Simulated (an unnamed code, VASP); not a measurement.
**Ti in VASP and in the unnamed code**

The input INCAR:

```
PREC     = Accurate       # precision mode
ENCUT    = 520            # plane-wave cutoff, eV
EDIFF    = 1E-6           # SCF threshold, eV
ISMEAR   = 0              # smearing method
SIGMA    = 1.5            # smearing width, eV
LREAL    = F              # projectors in reciprocal space
LASPH    = T              # aspherical terms in the spheres
NELM     = 100            # most SCF steps
ALGO     = Normal         # electronic algorithm
ISIF     = 2              # what is computed and relaxed
LWAVE    = F              # write WAVECAR
LCHARG   = T              # write CHGCAR
LDIPOL   = T            
IDIPOL   = 3            
DIPOL    = 0.5 0.5 0.500
GGA      = PE             # functional
LELF     = T              # ELF
LVHAR    = T            
LVACPOTAV= T            
NBANDS   = 51             # bands
```

Contents of KPOINTS:

```
regular mesh
0
Gamma
  12 12 1
```

POSCAR

```
Ti
1.0
    2.9384580613      0.0000000000      0.0000000000
   -1.4692290307      2.5447793291      0.0000000000
    0.0000000000      0.0000000000     28.9519020424
Ti
7
Direct
    0.6666666667      0.3333333333      0.2590503377
    0.3333333333      0.6666666667      0.3393668918
    0.6666666667      0.3333333333      0.4196834459
    0.3333333333      0.6666666667      0.5000000000
    0.6666666667      0.3333333333      0.5803165541
    0.3333333333      0.6666666667      0.6606331082
    0.6666666667      0.3333333333      0.7409496623
```

Input for the unnamed code:

```yaml
crystal:
  lattice:
    - [2.9384580613, 0.0, 0.0]
    - [-1.4692290307, 2.5447793291, 0.0]
    - [0.0, 0.0, 28.9519020424]
  atoms:
    - { symbol: Ti, position: [0.6666666667, 0.3333333333, 0.2590503377] }
    - { symbol: Ti, position: [0.3333333333, 0.6666666667, 0.3393668918] }
    - { symbol: Ti, position: [0.6666666667, 0.3333333333, 0.4196834459] }
    - { symbol: Ti, position: [0.3333333333, 0.6666666667, 0.5] }
    - { symbol: Ti, position: [0.6666666667, 0.3333333333, 0.5803165541] }
    - { symbol: Ti, position: [0.3333333333, 0.6666666667, 0.6606331082] }
    - { symbol: Ti, position: [0.6666666667, 0.3333333333, 0.7409496623] }
basis:
  ecutwfc: 420
kpoints:
  mp_grid: { grid: [12, 12, 1] }
hamiltonian:
  xc: pbe
scf:
  occupations: { method: gaussian, width: 1.5 }
output:
  forces: true
  stress: true
  eigenvalues: true
efield:
  axis: 3
  dipole_correction: true
  ramp_width: 0.04
```

Alike in both runs: task single point; functional PBE; k mesh 12 × 12 × 1; occupations gaussian, width 1.5 eV; no spin polarisation.

|  | VASP | unnamed code |
| --- | --- | --- |
| version | VASP 6.6.1 | unnamed code |
| potentials or method | VASP PAW PBE potentials, release 64 (Ti_sv), cutoff 520 eV | scalar-relativistic, plane waves, PAW |
| valence electrons in the cell | 84 | 84 |

|  | VASP | unnamed code | unnamed code less VASP |
| --- | --- | --- | --- |
| gap on the k mesh at the Fermi level (eV) | none | none | - |
| rms of the force components (eV/Å) | 0.097 | 0.109 | +0.0123 |
| work function, face that differs most (eV) | 4.34 | 4.40 | +0.059 |

Atom by atom the forces differ by 0.017 eV/Å (rms over components). A gap of «none» marks a metal or a gap that the smearing closes. The functional is the same, so the differences come from potentials, cutoffs and numerics.

Cost of the runs:

- unnamed code: 23 s of wall time on 1 thread of an Intel Xeon Platinum 8488C (Sapphire Rapids), started by `dft run input.yaml --threads 1 --pin off --max-ram 2560MiB --backend cpu --events-out ev --progress --plain --runs-dir out`.

Each time is that of a single run on a shared host, so it is rough. A run may also have computed things that aren't shown. The unnamed code was a development build. These times show the scale of the cost.

Follow-up:

The output of the VASP run above holds a warning:

```
Your highest band is occupied at some k-points! Unless you are
performing a calculation for an insulator or semiconductor, without
unoccupied bands, you have included TOO FEW BANDS!! Please increase
the parameter NBANDS in file INCAR to ensure that the highest band
is unoccupied at all k-points. It is always recommended to include
a few unoccupied bands to accelerate the convergence of
molecular-dynamics runs (even for insulators or semiconductors),
since the presence of unoccupied bands improves wavefunction
prediction and helps to suppress 'band-crossings'.
```

With 51 bands the highest one wasn't always empty. A run without an empty band can't tell whether further states should be occupied, and if they should, its results are off.

The run was repeated with this line in the INCAR, and nothing else changed:

```
NBANDS = 72
```

The warning no longer appears.

|  | first run | second run |
| --- | --- | --- |
| energy per atom, σ → 0 (eV) | -7.6363 | -7.5893 |
| pressure (GPa) | 2.74 | 3.46 |
| largest force on an atom (eV/Å) | 0.255 | 0.266 |

With the change the energy per atom rises by 0.0470 eV and the pressure rises by 0.72 GPa. As far as this setting goes, the second run's values are the better ones. The other settings and the input cell are as before, and weren't tested.

Both runs used VASP 6.6.1, the later one in a build with local bug fixes that don't change this comparison.
